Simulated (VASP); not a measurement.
SiB:

```
CELL_PARAMETERS angstrom
5.25720 -0.00646 -0.01578
-0.00367 2.98157 -0.00870
-0.01707 -0.01657 5.75352
ATOMIC_POSITIONS crystal
Si 0.81475 0.75706 0.08057
Si 0.17656 0.26364 0.90638
Si 0.68320 0.25811 0.58270
Si 0.33895 0.75813 0.39559
B 0.92821 0.74164 0.45355
B 0.06326 0.21665 0.55054
B 0.41351 0.77387 0.05892
B 0.58986 0.25314 0.96079
```

The cell was built by a generator and needn't be a form met in nature.

| Property | Result |
| --- | --- |
| Program | VASP 6.6.1 |
| Task | relaxation of cell and atoms |
| Functional | PBE |
| Potentials or basis | VASP PAW PBE potentials, release 64 (Si, B) |
| Cutoff | 520 eV |
| k mesh | 4 × 8 × 4 |
| Occupations | gaussian, width 0.15 eV |
| Spin | no spin polarisation |

At the start: pressure 0.2 GPa; volume 11.27 Å³/atom.

Problem. How do energy, volume and symmetry change on relaxing?

Solution. Over 16 steps the energy falls by 78.3 meV/atom and the volume is 11.13 Å³/atom (-1.2 %); space group P2_1/c (No. 14, to 0.05 Å).

The path:
```
step  energy change (eV)  largest force (eV/Å)  pressure (GPa)  volume (Å³)
   1              0.0000                2.1008            0.19        90.18
   2             -0.5021                0.7510           -2.71        90.32
   3             -0.5072                0.6153           -2.69        90.31
   4             -0.5609                0.3238            1.44        87.92
   5             -0.5620                0.3375            0.90        88.21
   6             -0.5817                0.2022            0.30        88.55
   7             -0.5877                0.4128           -0.29        88.93
   8             -0.6001                0.3066           -0.38        89.02
   9             -0.6076                0.2630           -0.46        89.13
  10             -0.6165                0.1505            0.02        88.88
  11             -0.6198                0.1321            0.49        88.63
  12             -0.6230                0.0824            0.14        88.87
  13             -0.6242                0.0889           -0.28        89.14
  14             -0.6257                0.0613           -0.07        89.05
  15             -0.6261                0.0754            0.14        88.98
  16             -0.6267                0.0298            0.01        89.06
```

Final structure:
```xyz
8
Lattice="5.2665 0.1914 -0.0041 0.1065 2.9763 -0.0024 -0.0064 -0.0061 5.6896" Properties=species:S:1:pos:R:3 pbc="T T T"
Si    4.4461    2.3698    0.5317
Si    0.9323    0.8171    5.1339
Si    3.5612    0.8957    3.3781
Si    1.8191    2.2774    2.2898
B     4.9844    2.4278    2.5126
B     0.3939    0.7441    3.1541
B     2.3449    2.3416    0.3063
B     3.0307    0.8405    5.3634
```

Cost: the PBE cell relaxation behind this (8 atoms in its input) took 3.4 min (wall time) on one MPI rank of Intel Xeon Platinum 8488C (Sapphire Rapids). Command: `mpirun -np 1 vasp_std > vasp.out`. The host was shared, so the time is rough.

Checking the settings:

The output of the VASP run above holds a warning:

```
You have a (more or less) 'small supercell' and for smaller cells
it is recommended to use the reciprocal-space projection scheme!
The real-space optimization is not efficient for small cells and it
is also less accurate ...
Therefore, set LREAL=.FALSE. in the INCAR file.
```

LREAL = Auto evaluates the projectors on a real-space grid. That approximation is meant to save time in large cells, and LREAL = .FALSE. avoids its error.

The run was repeated with this line in the INCAR, all else as before:

```
LREAL = .FALSE.
```

The warning no longer appears.

|  | first run | second run |
| --- | --- | --- |
| relaxed volume per atom (Å³) | 11.13 | 11.13 |
| relaxed length of the third cell vector (Å) | 5.690 | 5.685 |

Here the values hardly move, which could only be known by checking.

Both runs used VASP 6.6.1, the later one in a build with local bug fixes. The second took 171 s on one core of an Intel Xeon 6975P-C, on a shared host.
